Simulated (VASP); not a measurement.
# Mg3PN in VASP: notebook, part 2 of 2

VASP 6.6.1. Earlier steps stand in the parts before.

## 3. Relaxation of cell and atoms, PBEsol

This run uses another cell than the first one, of 14.24 Å³/atom.

File INCAR:

```
SYSTEM = Mg3PN
ALGO = Normal
EDIFF = 1E-7
EDIFFG = -0.01
ENCUT = 600
GGA = PS
IBRION = 2
ISIF = 3
ISMEAR = -1
LASPH = .TRUE.
LCHARG = .FALSE.
LREAL = .FALSE.
LWAVE = .FALSE.
NELM = 100
NSW = 100
PREC = Accurate
SIGMA = 0.05
```

File KPOINTS:

```
k-points
0
G
  4 4 2
  0 0 0
```

File POSCAR:

```
Mg3PN
1.0
    4.1718519528     -0.0168285781      0.0181785490
   -0.0168285781      4.1667572885      0.0454885061
    0.0363570980      0.0909770122      8.1933364873
P N Mg
2 2 6
Direct
    0.0080979835      0.0012401823      0.0054119626
   -0.0024256958      0.0004220034      0.4956837554
    0.5079311338      0.5010391035      0.2431568019
    0.5092661096      0.4820984794      0.7511972825
    0.4986613670      0.4762971170      0.0080653723
    0.4853978973      0.0065441185      0.2548824662
    0.0081836367      0.4903742218      0.2468036555
    0.5247822756      0.4880296365      0.4962053904
    0.4969786184      0.0129346285      0.7487091032
   -0.0038968070      0.5215457310      0.7569435652
```

Potentials or basis: VASP PAW PBE potentials, release 64 (P, N, Mg).

The run is started by

```bash
cat potpaw_PBE.64/P/POTCAR potpaw_PBE.64/N/POTCAR potpaw_PBE.64/Mg/POTCAR > POTCAR
mpirun -np 1 vasp_std > vasp.out
```

OUTCAR:

```text
SYSTEM = Mg3PN
   EDIFF = 1E-7
   EDIFFG = -0.01
   ENCUT = 600
   GGA = PS
   IBRION = 2
   ISIF = 3
   ISMEAR = -1
   LASPH = .TRUE.
   LREAL = .FALSE.
   NELM = 100
   NSW = 100
   PREC = Accurate

 ion  position               nearest neighbor table
   1  0.008  0.001  0.005-   5 2.84   6 2.87   7 2.87   7 2.87  10 2.88   5 2.92   9 2.92  10 2.94
                             6 2.98   5 3.01   9 3.01   5 3.04
   2  0.998  0.000  0.496-   6 2.82   8 2.84   7 2.85  10 2.89   8 2.90   6 2.92   9 2.93   9 2.95
                             7 2.98   8 2.98   8 3.08  10 3.08
   3  0.508  0.501  0.243-   5 1.93   6 2.06   8 2.07   7 2.08   7 2.09   6 2.11
   4  0.509  0.482  0.751-   9 1.96  10 2.04   8 2.09   5 2.10  10 2.15   9 2.21
   5  0.499  0.476  0.008-   3 1.93   4 2.10   6 2.78   7 2.82   1 2.84   7 2.90   9 2.90  10 2.91
                             1 2.92  10 2.95   1 3.01   6 3.03   1 3.04   9 3.05
   6  0.485  0.007  0.255-   3 2.06   3 2.11   5 2.78   2 2.82   7 2.84   8 2.85   1 2.87   8 2.90
[... 343 lines left out ...]

 number of electron      32.0000000 magnetization

------------------------ aborting loop because EDIFF is reached ----------------------------------------
[... 83 lines left out ...]
--------------------------------------- Ionic step       20  -------------------------------------------

 number of electron      32.0000000 magnetization

 Free energy of the ion-electron system (eV)
  ---------------------------------------------------
  ext. energy  EPLUGINS =         0.00000000
  ---------------------------------------------------
  free energy    TOTEN  =       -46.85979900 eV

  energy without entropy =      -46.85979899  energy(sigma->0) =      -46.85979899

 E-fermi :   5.4261     XC(G=0): -10.1463

 val. band max:        4.5785495820   @ k =   0.0000   0.0000   0.0000
 cond. band min:       6.2680146256   @ k =   0.0000   0.0000   0.0000
 fundamental gap:      1.6894650436
 Fermi energy:         5.4260747168

 k-point     1 :       0.0000    0.0000    0.0000
  band No.  band energies     occupation
      1      -9.3171      2.00000
      2      -9.0103      2.00000
      3      -5.0948      2.00000
      4      -4.9746      2.00000
      5       0.7350      2.00000
      6       1.0549      2.00000
[... 526 lines left out ...]
  FREE ENERGIE OF THE ION-ELECTRON SYSTEM (eV)
  ---------------------------------------------------
  free  energy   TOTEN  =       -46.8597990003 eV

  energy  without entropy=      -46.8597989857  energy(sigma->0) =      -46.85979899

 reached required accuracy - stopping structural energy minimisation
```

OSZICAR:

```text
N       E                     dE             d eps       ncg     rms          rms(c)
DAV:   1     0.124144013121E+03    0.12414E+03   -0.13729E+04   880   0.135E+03
DAV:   2    -0.391249260794E+02   -0.16327E+03   -0.15345E+03  1232   0.215E+02
DAV:   3    -0.541176531478E+02   -0.14993E+02   -0.14878E+02  1102   0.709E+01
DAV:   4    -0.543635752802E+02   -0.24592E+00   -0.24557E+00  1048   0.101E+01
[... 187 lines left out ...]
DAV:   1    -0.468597977408E+02   -0.43929E-04   -0.44141E-03   892   0.439E-01    0.185E-02
DAV:   2    -0.468598003576E+02   -0.26168E-05   -0.10917E-04  1108   0.625E-02    0.829E-03
DAV:   3    -0.468597991103E+02    0.12472E-05   -0.54566E-06  1014   0.158E-02    0.445E-03
DAV:   4    -0.468597989389E+02    0.17142E-06   -0.15909E-06  1188   0.800E-03    0.195E-03
DAV:   5    -0.468597990003E+02   -0.61411E-07   -0.38946E-07   970   0.384E-03
  20 F= -.46859799E+02 E0= -.46859799E+02  d E =-.452374E-04
```

It took 7.2 min on 1 thread of Intel Xeon 6975P-C (Granite Rapids), shared host; peak memory 0.34 GiB.

Results:

- Free energy: -46.8598 eV
- Relaxed volume: 14.30 Å³/atom
- Relaxed cell: a = 4.150 Å, b = 4.150 Å, c = 8.300 Å, α = 90.00°, β = 90.00°, γ = 90.00°
- Space group after relaxing (to 0.1 Å): Pm-3m (No. 221)
- Energy gained by relaxing: 32.0 meV/atom
- Ionic steps: 20
- Pressure after relaxing: 0.0 GPa
- Largest force after relaxing: 0.008 eV/Å
- Band gap on the k mesh: 1.69 eV

Forces on the atoms (eV/Å):
```
P    0.001  0.001 -0.006
P   -0.002 -0.001  0.006
N    0.002  0.003 -0.001
N    0.000 -0.005 -0.007
Mg  -0.001 -0.002  0.006
Mg  -0.001  0.005  0.002
Mg   0.002  0.004  0.001
Mg   0.001 -0.001  0.000
Mg  -0.002 -0.001 -0.002
Mg   0.000 -0.003 -0.002
```

Step by step:
```
step  energy change (eV)  largest force (eV/Å)  pressure (GPa)  volume (Å³)
   1              0.0000                1.6912            1.29       142.40
   2             -0.2489                0.4692           -1.01       144.76
   3             -0.2521                0.4000           -0.85       144.50
   4             -0.2850                0.2445            0.01       143.11
   5             -0.2900                0.2228            0.54       142.32
   6             -0.3032                0.1686            0.12       142.88
   7             -0.3054                0.1899           -0.12       143.22
   8             -0.3114                0.1084           -0.11       143.18
   9             -0.3130                0.1366           -0.10       143.15
  10             -0.3173                0.0700            0.09       142.86
  11             -0.3182                0.0835            0.22       142.66
  12             -0.3197                0.0392           -0.12       143.15
  13             -0.3198                0.0323           -0.07       143.08
  14             -0.3200                0.0188            0.03       142.93
  15             -0.3200                0.0189            0.02       142.94
  16             -0.3201                0.0135            0.01       142.96
  17             -0.3201                0.0210            0.00       142.97
  18             -0.3202                0.0107           -0.01       142.99
  19             -0.3202                0.0117           -0.01       142.99
  20             -0.3202                0.0084            0.01       142.96
```

Final structure:
```cif
data_structure
_symmetry_space_group_name_H-M 'P 1'
_symmetry_Int_Tables_number 1
_cell_length_a 4.1500
_cell_length_b 4.1503
_cell_length_c 8.3000
_cell_angle_alpha 89.997
_cell_angle_beta 89.999
_cell_angle_gamma 90.002
_cell_volume 142.96
loop_
_atom_site_label
_atom_site_type_symbol
_atom_site_fract_x
_atom_site_fract_y
_atom_site_fract_z
_atom_site_occupancy
P1 P 0.00319 0.99795 0.00081 1
P2 P 0.00341 0.99811 0.50061 1
N1 N 0.50317 0.49765 0.25069 1
N2 N 0.50337 0.49847 0.75077 1
Mg1 Mg 0.50332 0.49821 0.00068 1
Mg2 Mg 0.50323 0.99759 0.25064 1
Mg3 Mg 0.00318 0.49711 0.25068 1
Mg4 Mg 0.50315 0.49817 0.50070 1
Mg5 Mg 0.50357 0.99847 0.75075 1
Mg6 Mg 0.00338 0.49881 0.75074 1
```

Caveat: the PAW data sets were made with another functional, which shifts forces and pressure a little. A k mesh can miss the band edges.

## 4. Single point, PBEsol

File INCAR:

```
PREC     = Accurate       # precision mode
ENCUT    = 750            # plane-wave cutoff, eV
EDIFF    = 1E-6           # SCF threshold, eV
ISMEAR   = -1             # smearing method
SIGMA    = 0.05           # smearing width, eV
LREAL    = False          # projectors in reciprocal space
LASPH    = True           # aspherical terms in the spheres
NELM     = 120            # most SCF steps
ALGO     = Normal         # electronic algorithm
ISIF     = 2              # what is computed and relaxed
LWAVE    = False          # write WAVECAR
LCHARG   = False          # write CHGCAR
GGA      = PS             # functional
NBANDS   = 51             # bands
GGA_COMPAT= False
```

File KPOINTS:

```
regular mesh
0
Gamma
  4 4 2
```

File POSCAR:

```
Mg3PN
1.0
    4.1527473226     -0.0000029347      0.0000037301
   -0.0000029377      4.1527432204      0.0000070374
    0.0000075870      0.0000144224      8.3054333730
P N Mg
2 2 6
Direct
    0.0032934373     -0.0019528423      0.0007051463
    0.0032935979     -0.0019516096      0.5007048452
    0.5032982967      0.4980504317      0.2507054535
    0.5032964062      0.4980524640      0.7507055842
    0.5032990060      0.4980571060      0.0007059055
    0.5032997146     -0.0019485709      0.2507068586
    0.0032994275      0.4980453182      0.2507066205
    0.5032975802      0.4980548893      0.5007059426
    0.5033016814     -0.0019450231      0.7507069884
    0.0032973713      0.4980630586      0.7507060105
```

Potentials or basis: VASP PAW PBE potentials, release 64 (P, N, Mg_sv).

The run is started by

```bash
cat potpaw_PBE.64/P/POTCAR potpaw_PBE.64/N/POTCAR potpaw_PBE.64/Mg_sv/POTCAR > POTCAR
mpirun -np 1 vasp_std > vasp.out
```

Run time: 2.9 min. Hardware: 1 thread of Intel Xeon Platinum 8259CL at 2.50GHz (Skylake/Cascade Lake), shared host; peak memory 0.42 GiB.

Results (log left out):

```
Free energy            : -46.8417 eV
Pressure               : -0.4 GPa
Band gap on the k mesh : 1.70 eV
```

Levels at points of the mesh, in eV from the valence-band top:
| k point | band 37 | band 38 | band 39 | band 40 | band 41 | band 42 | band 43 | band 44 |
| --- | --- | --- | --- | --- | --- | --- | --- | --- |
| (0.00, 0.00, 0.00) | -0.98 | 0.00 | 0.00 | 0.00 | 1.70 | 1.70 | 1.96 | 2.73 |
| (0.50, 0.00, 0.00) | -0.98 | -0.91 | -0.91 | -0.44 | 1.76 | 2.57 | 2.73 | 4.04 |
| (0.50, 0.50, 0.00) | -2.71 | -0.91 | -0.91 | -0.44 | 1.76 | 2.57 | 4.10 | 4.10 |
| (0.00, 0.00, 0.50) | -0.44 | -0.44 | -0.44 | -0.44 | 2.11 | 2.11 | 2.85 | 2.85 |
| (0.50, 0.00, 0.50) | -1.05 | -1.05 | -0.74 | -0.74 | 3.06 | 3.06 | 3.33 | 3.33 |
| (0.50, 0.50, 0.50) | -1.89 | -1.89 | -1.89 | -1.89 | 2.97 | 2.98 | 4.21 | 4.21 |

Caveat: the PAW data sets were made with another functional, which shifts forces and pressure a little. A k mesh can miss the band edges.

## 5. Overview

| task | potentials or basis | cell | cutoff (eV) | mended | gap on the mesh (eV) | pressure (GPa) |
| --- | --- | --- | --- | --- | --- | --- |
| single point | VASP PAW PBE potentials, release 64 (P, N, Mg_sv) | a = 4.153, b = 4.153, c = 8.305 Å, 10 atoms, atomic positions A | 600 | - | 1.70 | -0.2 |
| relaxation of cell and atoms | VASP PAW PBE potentials, release 64 (P, N, Mg) | relaxed from a = 4.172, b = 4.167, c = 8.194 Å, angles 88.7, 89.5, 90.5°, 10 atoms, atomic positions B | 600 | - | 1.69 | 0.0 |
| single point | VASP PAW PBE potentials, release 64 (P, N, Mg_sv) | a = 4.153, b = 4.153, c = 8.305 Å, 10 atoms, atomic positions A | 750 | yes | 1.70 | -0.4 |

Alike in all rows: level PBEsol; no spin polarisation; k mesh 4 × 4 × 2; smearing fermi-dirac 0.05 eV.

Caveats: the PAW data sets were made with another functional, which shifts forces and pressure a little; the cutoff is under 1.25 times the usual one of these potentials, so pressure, stress and relaxed cells hold a basis-set (Pulay) error (at least some runs).

Absolute energies hang on the potentials; compare differences alone.

A second look at the settings:

There is a fault in the input of one of the VASP runs behind these results (Mg3PN, PBEsol, 4×4×2 mesh, Mg_sv; its input isn't in this part, but step 5 uses its results). ENCUT = 600 eV leaves little margin over the default cutoff (ENMAX) of the Mg_sv potential. An incomplete basis shows most in the stress, where it acts as a false pressure (Pulay stress), and so also in a relaxed cell. The usual choice for stresses is about 1.3 times the largest ENMAX.

The run was repeated with this line in the INCAR, all else as before:

```
ENCUT = 650
```

|  | first run | second run |
| --- | --- | --- |
| pressure (GPa) | -0.17 | -0.42 |
| gap on the k mesh (eV) | 1.70 | 1.70 |

With the change the pressure falls by 0.25 GPa. As far as this setting goes, the second run's values are the better ones. The other settings and the input cell are as before, and weren't tested.

Both runs used VASP 6.6.1, the later one in a build with local bug fixes that don't change this comparison. The second took 105 s on one core of an Intel Xeon 6975P-C, on a shared host.
